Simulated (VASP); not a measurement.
# Si5O (P-6m2) in VASP: further runs, part 2 of 2

VASP 6.6.1. The steps go on from the part before.

## 5. Single point, PBE

This run uses another cell than the first one, of 12.89 Å³/atom.

File INCAR:

```
  ALGO = Normal
  EDIFF = 1E-6
  ENCUT = 520
  GGA = PE
  ISIF = 2
  ISMEAR = 0
  LASPH = True
  LCHARG = False
  LREAL = False
  LWAVE = False
  NBANDS = 22
  NELM = 60
  PREC = Accurate
  SIGMA = 0.1
```

File KPOINTS:

```
k-points
0
Gamma
  18 18 4
```

File POSCAR:

```
Si5O
1.0
    2.7328823010      0.0000000000      0.0000000000
   -1.3664411505      2.3667454982      0.0000000000
    0.0000000000      0.0000000000     11.9573323163
Si O
5 1
Direct
    0.6666666667      0.3333333333      0.8699125652
    0.0000000000      0.0000000000      0.6810497051
    0.6666666667      0.3333333333      0.5000000000
    0.0000000000      0.0000000000      0.3189502949
    0.6666666667      0.3333333333      0.1300874348
    0.0000000000      0.0000000000      0.0000000000
```

Potentials or basis: VASP PAW PBE potentials, release 64 (Si, O).

Run with:

```sh
$ cat potpaw_PBE.64/Si/POTCAR potpaw_PBE.64/O/POTCAR > POTCAR
$ mpirun -np 1 vasp_std > vasp.out
```

OUTCAR:

```text
EDIFF = 1E-6
   ENCUT = 520
   GGA = PE
   ISIF = 2
   ISMEAR = 0
   LASPH = True
   LREAL = False
   NELM = 60
   PREC = Accurate

 ion  position               nearest neighbor table
   1  0.667  0.333  0.870-   6 2.22   6 2.22   6 2.22   2 2.75   2 2.75   2 2.75   5 3.11
   2  0.000  0.000  0.681-   3 2.68   3 2.68   3 2.68   1 2.75   1 2.75   1 2.75
   3  0.667  0.333  0.500-   2 2.68   4 2.68   2 2.68   4 2.68   2 2.68   4 2.68
   4  0.000  0.000  0.319-   3 2.68   3 2.68   3 2.68   5 2.75   5 2.75   5 2.75
   5  0.667  0.333  0.130-   6 2.22   6 2.22   6 2.22   4 2.75   4 2.75   4 2.75   1 3.11
   6  0.000  0.000  0.000-   1 2.22   5 2.22   1 2.22   5 2.22   1 2.22   5 2.22

  LATTYP: Found a hexagonal cell.
 ALAT       =     2.7328823010
 C/A-ratio  =     4.3753557597

  Lattice vectors:

 A1 = (   2.7328823010,   0.0000000000,   0.0000000000)
 A2 = (  -1.3664411505,   2.3667454982,   0.0000000000)
 A3 = (   0.0000000000,   0.0000000000,  11.9573323163)

Analysis of symmetry for initial positions (statically):
=====================================================================
 Subroutine PRICEL returns:
 Original cell was already a primitive cell.

 Routine SETGRP: Setting up the symmetry group for a
 hexagonal supercell.

 Subroutine GETGRP returns: Found 12 space group operations
 (whereof 12 operations were pure point group operations)
 out of a pool of 24 trial point group operations.

The static configuration has the point symmetry D_3h.

Analysis of symmetry for dynamics (positions and initial velocities):
=====================================================================
 Subroutine PRICEL returns:
 Original cell was already a primitive cell.

 Routine SETGRP: Setting up the symmetry group for a
 hexagonal supercell.

 Subroutine GETGRP returns: Found 12 space group operations
 (whereof 12 operations were pure point group operations)
 out of a pool of 24 trial point group operations.

[... 130 lines left out ...]
  Fermi-wavevector in a.u.,A,eV,Ry     =   1.138318  2.151110 17.629999  1.295768
  Thomas-Fermi vector in A             =   2.275023
   LORBIT       =      0    0 simple, 1 ext, 2 COOP (PROOUT), +10 PAW based schemes
   GGA     = PE    functional components
   LHFCALC =     F    Hartree Fock is set to
   AEXX    =    0.0000 exact exchange contribution
   IVDW    =     0    specifies the selected vdW correction
   LEPSILON=     F    determine dielectric tensor
   LRPA    =     F    only Hartree local field effects (RPA)
 non-spin polarized calculation
 Gauss-broadening in eV      SIGMA  =   0.10
  energy-cutoff  :      520.00
  volume of cell :       77.34
 maximum number of plane-waves:      2105
   NGX = 11   NGY = 11   NGZ = 45

 number of electron      26.0000005 magnetization

 Free energy of the ion-electron system (eV)
  ---------------------------------------------------
  ext. energy  EPLUGINS =         0.00000000
  ---------------------------------------------------
  free energy    TOTEN  =       -30.88782307 eV

  energy without entropy =      -30.87579059  energy(sigma->0) =      -30.88180683

 E-fermi :  10.2055     XC(G=0): -11.3899

 val. band max:       10.2048631805   @ k =   0.3889   0.1667   0.2500
 cond. band min:      10.2077228997   @ k =   0.3889   0.0556   0.2500
 fundamental gap:      0.0028597192
 Fermi energy:        10.2054736578

 k-point     1 :       0.0000    0.0000    0.0000
  band No.  band energies     occupation
      1     -11.1681      2.00000
      2      -4.1225      2.00000
      3      -3.5802      2.00000
      4      -1.5068      2.00000
      5      -1.3432      2.00000
      6       2.6554      2.00000
[... 589 lines left out ...]
     21      14.5237      0.00000
     22      15.9861      0.00000

 [... further k-points ...]

------------------------ aborting loop because EDIFF is reached ----------------------------------------

  FORCE on cell =-STRESS in cart. coord.  units (eV):
  Direction    XX          YY          ZZ          XY          YZ          ZX
  --------------------------------------------------------------------------------------
  -------------------------------------------------------------------------------------
  Total       -0.0129744     -0.0129744      0.0086861      0.0000000     -0.0000000      0.0000000
  in kB       -0.2687773     -0.2687773      0.1799398      0.0000000     -0.0000000      0.0000000
  external PRESSURE =      -0.1192049 kB  Pullay stress =       0.0000000 kB

 VOLUME and BASIS-vectors are now :
 -----------------------------------------------------------------------------
  energy-cutoff  :      520.00
  volume of cell :       77.34
      direct lattice vectors                 reciprocal lattice vectors
     2.732882301  0.000000000  0.000000000     0.365914039  0.211260569  0.000000000
    -1.366441151  2.366745498  0.000000000     0.000000000  0.422521137  0.000000000
     0.000000000  0.000000000 11.957332316     0.000000000  0.000000000  0.083630694

 POSITION                                       TOTAL-FORCE (eV/Angst)
 -----------------------------------------------------------------------------------
      1.36644      0.78892     10.40183         0.000000      0.000000     -0.006053
      0.00000      0.00000      8.14354        -0.000000      0.000000     -0.004120
      1.36644      0.78892      5.97867        -0.000000      0.000000      0.000000
      0.00000      0.00000      3.81379        -0.000000      0.000000      0.004120
      1.36644      0.78892      1.55550        -0.000000     -0.000000      0.006053
      0.00000      0.00000      0.00000         0.000000      0.000000      0.000000
 -----------------------------------------------------------------------------------
    total drift:                               -0.000000      0.000000      0.000000

  FREE ENERGIE OF THE ION-ELECTRON SYSTEM (eV)
  ---------------------------------------------------
  free  energy   TOTEN  =       -30.8878230711 eV

  energy  without entropy=      -30.8757905919  energy(sigma->0) =      -30.88180683
```

stdout:

```text
POSCAR found type information on POSCAR SiO
 POSCAR found :  2 types and       6 ions
 scaLAPACK will be used
 LDA part: xc-table for (Slater+PW92), standard interpolation
 POSCAR, INCAR and KPOINTS ok, starting setup
 FFT: planning ... GRIDC
 FFT: planning ... GRID_SOFT
 FFT: planning ... GRID
 WAVECAR not read
 entering main loop
```

Wall time 77 s (1 thread of Intel Xeon 6975P-C (Granite Rapids), shared host); peak memory 0.28 GiB.

Results:

```
Free energy            : -30.8878 eV
Pressure               : 0.0 GPa
Largest force          : 0.006 eV/Å
Band gap on the k mesh : zero (bands 13 and 14 overlap by 9.22 eV)
```

Forces in eV/Å, atoms in the order of the input:
```
Si   0.000  0.000 -0.006
Si   0.000  0.000 -0.004
Si   0.000  0.000  0.000
Si   0.000  0.000  0.004
Si   0.000  0.000  0.006
O    0.000  0.000  0.000
```

Levels at points of the mesh, in eV from the Fermi level:
| k point | band 10 | band 11 | band 12 | band 13 | band 14 | band 15 | band 16 | band 17 |
| --- | --- | --- | --- | --- | --- | --- | --- | --- |
| (0.00, 0.00, 0.00) | -1.83 | -1.31 | 4.11 | 4.19 | 8.16 | 8.16 | 8.79 | 8.79 |
| (0.50, 0.00, 0.00) | -4.45 | -4.40 | -2.48 | -1.59 | -0.78 | 0.87 | 2.64 | 3.29 |
| (0.00, 0.00, 0.50) | -3.31 | 1.21 | 1.54 | 6.85 | 7.03 | 8.14 | 8.14 | 8.79 |
| (0.50, 0.00, 0.50) | -4.40 | -4.02 | -2.85 | -2.35 | 0.10 | 0.99 | 2.45 | 3.24 |

## 6. Relaxation of cell and atoms, PBE, collinear spin, ferromagnetic start

File INCAR:

```
PREC = Accurate ; ENCUT = 600
EDIFF = 1E-6 ; ISMEAR = 0
SIGMA = 0.1 ; LREAL = F
LASPH = T ; NELM = 150
ALGO = Normal ; ISIF = 3
LWAVE = F ; LCHARG = F
ISPIN = 2 ; MAGMOM = 0 0 0 0 0 1
LORBIT = 11 ; GGA = PE
IBRION = 2 ; NSW = 90
EDIFFG = -0.04
```

File KPOINTS:

```
Automatic mesh
0
Gamma
  6 6 2
```

File POSCAR:

```
Si5O
1.0
    2.6645594000      0.0000000000      0.0000000000
   -1.3322797000      2.3075761300      0.0000000000
    0.0000000000      0.0000000000     12.9517325400
Si O
5 1
Direct
    0.6666666700      0.3333333300      0.8353336500
    0.0000000000      0.0000000000      0.6676422400
    0.6666666700      0.3333333300      0.5000000000
    0.0000000000      0.0000000000      0.3323577600
    0.6666666700      0.3333333300      0.1646663500
    0.0000000000      0.0000000000      0.0000000000
```

Potentials or basis: VASP PAW PBE potentials, release 64 (Si, O).

Run with:

```sh
$ cat potpaw_PBE.64/Si/POTCAR potpaw_PBE.64/O/POTCAR > POTCAR
$ mpirun -np 1 vasp_std > vasp.out
```

Run time: 4.3 min. Hardware: 1 thread of Intel Xeon 6975P-C (Granite Rapids), shared host; peak memory 0.29 GiB.

It converged, with:

| Item | Value |
| --- | --- |
| Free energy | -30.8342 eV |
| Relaxed volume | 13.11 Å³/atom |
| Relaxed cell | a = 2.787 Å, b = 2.787 Å, c = 11.697 Å, α = 90.00°, β = 90.00°, γ = 120.00° |
| Space group after relaxing (to 0.1 Å) | P-6m2 (No. 187) |
| Energy gained by relaxing | 423.6 meV/atom |
| Ionic steps | 15 |
| Pressure after relaxing | -0.3 GPa |
| Largest force after relaxing | 0.029 eV/Å |
| Band gap on the k mesh | zero (filled and empty bands overlap) |
| Net moment | 0.00 μB per cell |
| Valence electrons inside the program's atomic spheres | Si 1.47, 1.55, 1.57 (equal values listed once); O 4.93 |

Forces on the atoms (eV/Å):
```
Si   0.000  0.000 -0.017
Si   0.000  0.000  0.029
Si   0.000  0.000  0.000
Si   0.000  0.000 -0.029
Si   0.000  0.000  0.017
O    0.000  0.000  0.000
```

Stress tensor (GPa, compression positive):
```
-0.47  0.00  0.00
 0.00 -0.47  0.00
 0.00  0.00  0.19
```

The path:
```
step  energy change (eV)  largest force (eV/Å)  pressure (GPa)  volume (Å³)
   1              0.0000                2.3117           -2.07        79.64
   2             -1.1039                2.8483           -0.48        77.55
   3             -2.2016                0.9351            8.70        73.58
   4             -2.2167                1.1005            6.72        74.10
   5             -2.2174                0.8657            7.41        73.91
   6             -2.3583                0.7554           -0.30        80.98
   7             -2.4011                0.5093            1.73        78.55
   8             -2.4814                0.4766           -3.34        81.23
   9             -2.4841                0.3473           -2.50        80.67
  10             -2.5260                0.2232           -0.29        78.57
  11             -2.5261                0.2273           -0.36        78.64
  12             -2.5345                0.1980            0.97        77.92
  13             -2.5350                0.2044            0.73        78.04
  14             -2.5410                0.0818            0.04        78.47
  15             -2.5416                0.0294           -0.25        78.66
```

Final structure:
```
CELL_PARAMETERS angstrom
2.78653 0.00000 0.00000
-1.39326 2.41320 0.00000
0.00000 0.00000 11.69737
ATOMIC_POSITIONS crystal
Si 0.66667 0.33333 0.86733
Si 0.00000 0.00000 0.67609
Si 0.66667 0.33333 0.50000
Si 0.00000 0.00000 0.32391
Si 0.66667 0.33333 0.13267
O 0.00000 0.00000 0.00000
```

Levels at points of the mesh, in eV from the Fermi level:
Spin up:
```
           k point  band 10  band 11  band 12  band 13  band 14  band 15  band 16  band 17
(0.00, 0.00, 0.00)    -1.22    -0.75     4.53     4.78     7.26     7.26     8.13     8.13
(0.50, 0.00, 0.00)    -4.35    -4.34    -2.33    -1.19    -0.32     1.11     2.66     2.88
(0.00, 0.00, 0.50)    -3.30     1.86     1.93     7.24     7.24     7.52     7.62     8.13
(0.50, 0.00, 0.50)    -4.25    -3.94    -2.70    -1.89     0.53     1.13     2.62     2.82
```
Spin down:
| k point | band 10 | band 11 | band 12 | band 13 | band 14 | band 15 | band 16 | band 17 |
| --- | --- | --- | --- | --- | --- | --- | --- | --- |
| (0.00, 0.00, 0.00) | -1.22 | -0.75 | 4.53 | 4.78 | 7.26 | 7.26 | 8.13 | 8.13 |
| (0.50, 0.00, 0.00) | -4.35 | -4.34 | -2.33 | -1.19 | -0.32 | 1.11 | 2.66 | 2.88 |
| (0.00, 0.00, 0.50) | -3.30 | 1.86 | 1.93 | 7.24 | 7.24 | 7.52 | 7.62 | 8.13 |
| (0.50, 0.00, 0.50) | -4.25 | -3.94 | -2.70 | -1.89 | 0.53 | 1.13 | 2.62 | 2.82 |

Caveat: the k points lie up to 0.43 Å⁻¹ apart in the final cell, too coarse for converged energies and pressures of a metal.

## 7. Relaxation of cell and atoms, PBE

This run uses another cell than the first one, of 13.06 Å³/atom.

File INCAR:

```
PREC = Accurate
ENCUT = 600
EDIFF = 1E-6
ISMEAR = 0
SIGMA = 0.1
LREAL = False
LASPH = True
NELM = 60
ALGO = Normal
ISIF = 3
LWAVE = False
LCHARG = False
GGA = PE
IBRION = 2
NSW = 100
EDIFFG = -0.01
```

File KPOINTS:

```
regular mesh
0
Gamma
  18 18 4
```

File POSCAR:

```
Si5O
1.0
    2.7810434760      0.0000000000      0.0000000000
   -1.3905217380      2.4084542992      0.0000000000
    0.0000000000      0.0000000000     11.6973227669
Si O
5 1
Direct
    0.6666666667      0.3333333333      0.8673575129
    0.0000000000      0.0000000000      0.6767303185
    0.6666666667      0.3333333333      0.5000000000
    0.0000000000      0.0000000000      0.3232696815
    0.6666666667      0.3333333333      0.1326424871
    0.0000000000      0.0000000000      0.0000000000
```

Run with:

```sh
$ cat potpaw_PBE.64/Si/POTCAR potpaw_PBE.64/O/POTCAR > POTCAR
$ mpirun -np 1 vasp_std > vasp.out
```

It took 6.4 min on 1 thread of Intel Xeon 6975P-C (Granite Rapids), shared host; peak memory 0.32 GiB.

It converged, with:

```
Free energy                           : -30.8892 eV
Relaxed volume                        : 12.88 Å³/atom
Relaxed cell                          : a = 2.730 Å, b = 2.730 Å, c = 11.974 Å, α = 90.00°, β = 90.00°, γ = 120.00°
Space group after relaxing (to 0.1 Å) : P-6m2 (No. 187)
Energy gained by relaxing             : 12.6 meV/atom
Ionic steps                           : 11
Pressure after relaxing               : 0.0 GPa
Largest force after relaxing          : 0.006 eV/Å
```

Forces in eV/Å, atoms in the order of the input:
```
Si   0.000  0.000 -0.002
Si   0.000  0.000  0.006
Si   0.000  0.000  0.000
Si   0.000  0.000 -0.006
Si   0.000  0.000  0.002
O    0.000  0.000  0.000
```

Stress tensor (GPa, compression positive):
```
 0.11  0.00  0.00
 0.00  0.11  0.00
 0.00  0.00 -0.08
```

The path:
```csv
step,energy change (eV),largest force (eV/Å),pressure (GPa),volume (Å³)
1,0.0000,0.2884,-0.68,78.35
2,-0.0576,0.3000,-0.67,77.71
3,-0.0615,0.3590,-0.62,77.53
4,-0.0616,0.3735,-0.60,77.50
5,-0.0720,0.1027,0.67,76.77
6,-0.0720,0.1004,0.77,76.72
7,-0.0749,0.0533,0.13,77.29
8,-0.0751,0.0387,-0.08,77.47
9,-0.0753,0.0253,-0.09,77.43
10,-0.0754,0.0194,-0.09,77.40
11,-0.0755,0.0060,0.05,77.29
```

Final structure:
```cif
data_structure
_symmetry_space_group_name_H-M 'P 1'
_symmetry_Int_Tables_number 1
_cell_length_a 2.7302
_cell_length_b 2.7302
_cell_length_c 11.9739
_cell_angle_alpha 90.000
_cell_angle_beta 90.000
_cell_angle_gamma 120.000
_cell_volume 77.29
loop_
_atom_site_label
_atom_site_type_symbol
_atom_site_fract_x
_atom_site_fract_y
_atom_site_fract_z
_atom_site_occupancy
Si1 Si 0.66667 0.33333 0.87003 1
Si2 Si 0.00000 0.00000 0.68075 1
Si3 Si 0.66667 0.33333 0.50000 1
Si4 Si 0.00000 0.00000 0.31925 1
Si5 Si 0.66667 0.33333 0.12997 1
O1 O 0.00000 0.00000 0.00000 1
```

Levels at points of the mesh, in eV from the Fermi level:
| k point | band 10 | band 11 | band 12 | band 13 | band 14 | band 15 | band 16 | band 17 |
| --- | --- | --- | --- | --- | --- | --- | --- | --- |
| (0.00, 0.00, 0.00) | -1.87 | -1.33 | 4.09 | 4.16 | 8.19 | 8.19 | 8.84 | 8.84 |
| (0.50, 0.00, 0.00) | -4.47 | -4.39 | -2.48 | -1.62 | -0.80 | 0.87 | 2.61 | 3.31 |
| (0.00, 0.00, 0.50) | -3.30 | 1.18 | 1.52 | 6.83 | 6.99 | 8.18 | 8.18 | 8.84 |
| (0.50, 0.00, 0.50) | -4.39 | -4.02 | -2.86 | -2.36 | 0.08 | 0.98 | 2.43 | 3.26 |

Caveat: the highest band isn't always empty, so the run may have too few bands.

## 8. The runs side by side

| task | spin | cell | k mesh | cutoff (eV) | gap on the mesh (eV) | pressure (GPa) | moment (μB) | relaxed volume (Å³/atom) | largest force (eV/Å) |
| --- | --- | --- | --- | --- | --- | --- | --- | --- | --- |
| single point | off | a = 2.665, b = 2.665, c = 12.952 Å, angles 90.0, 90.0, 120.0°, 6 atoms, atomic positions A | 6 × 6 × 2 | 520 | none | -2.1 | - | - | 2.31 |
| single point | collinear, ferromagnetic start | a = 2.781, b = 2.781, c = 11.697 Å, angles 90.0, 90.0, 120.0°, 6 atoms, atomic positions B | 6 × 6 × 2 | 520 | none | 0.1 | 0.00 | - | 0.02 |
| single point | collinear, ferromagnetic start | a = 2.665, b = 2.665, c = 12.952 Å, angles 90.0, 90.0, 120.0°, 6 atoms, atomic positions A | 6 × 6 × 2 | 520 | none | -2.0 | 0.22 | - | 2.35 |
| single point | off | a = 2.733, b = 2.733, c = 11.957 Å, angles 90.0, 90.0, 120.0°, 6 atoms, atomic positions C | 18 × 18 × 4 | 520 | none | 0.0 | - | - | 0.01 |
| relaxation of cell and atoms | collinear, ferromagnetic start | relaxed from a = 2.665, b = 2.665, c = 12.952 Å, angles 90.0, 90.0, 120.0°, 6 atoms, atomic positions A | 6 × 6 × 2 | 600 | none | -0.3 | 0.00 | 13.11 | 0.03 |
| relaxation of cell and atoms | off | relaxed from a = 2.781, b = 2.781, c = 11.697 Å, angles 90.0, 90.0, 120.0°, 6 atoms, atomic positions B | 18 × 18 × 4 | 600 | - | 0.0 | - | 12.88 | 0.01 |

Alike in all rows: level PBE; potentials or basis VASP PAW PBE potentials, release 64 (Si, O); smearing gaussian 0.1 eV.

Caveats: some runs use coarse meshes; forces of over 1 eV/Å act on the atoms, so gaps and moduli don't describe the material at rest (at least some runs); the highest band isn't always empty, so the run may have too few bands (at least some runs).

Absolute energies hang on the potentials; compare differences alone.

Checking the settings:

There is a warning in the output of one of the VASP runs behind these results (Si5O, PBE, 18×18×4 mesh):

```
Your highest band is occupied at some k-points! Unless you are
performing a calculation for an insulator or semiconductor, without
unoccupied bands, you have included TOO FEW BANDS!! Please increase
the parameter NBANDS in file INCAR to ensure that the highest band
is unoccupied at all k-points. It is always recommended to include
a few unoccupied bands to accelerate the convergence of
molecular-dynamics runs (even for insulators or semiconductors),
since the presence of unoccupied bands improves wavefunction
prediction and helps to suppress 'band-crossings'.
```

With 17 bands the highest one wasn't always empty. A run without an empty band can't tell whether further states should be occupied, and if they should, its results are off.

The run was repeated with this line in the INCAR, and nothing else changed:

```
NBANDS = 24
```

The warning no longer appears.

|  | first run | second run |
| --- | --- | --- |
| energy per atom, σ → 0 (eV) | -5.1472 | -5.1473 |
| relaxed volume per atom (Å³) | 12.88 | 12.88 |
| relaxed length of the first cell vector (Å) | 2.730 | 2.729 |
| relaxed length of the third cell vector (Å) | 11.974 | 11.979 |

Here the values hardly move, which could only be known by checking.

Both runs used VASP 6.6.1, the later one in a build with local bug fixes. The second took 14 min on one core of an Intel Xeon 6975P-C, on a shared host.
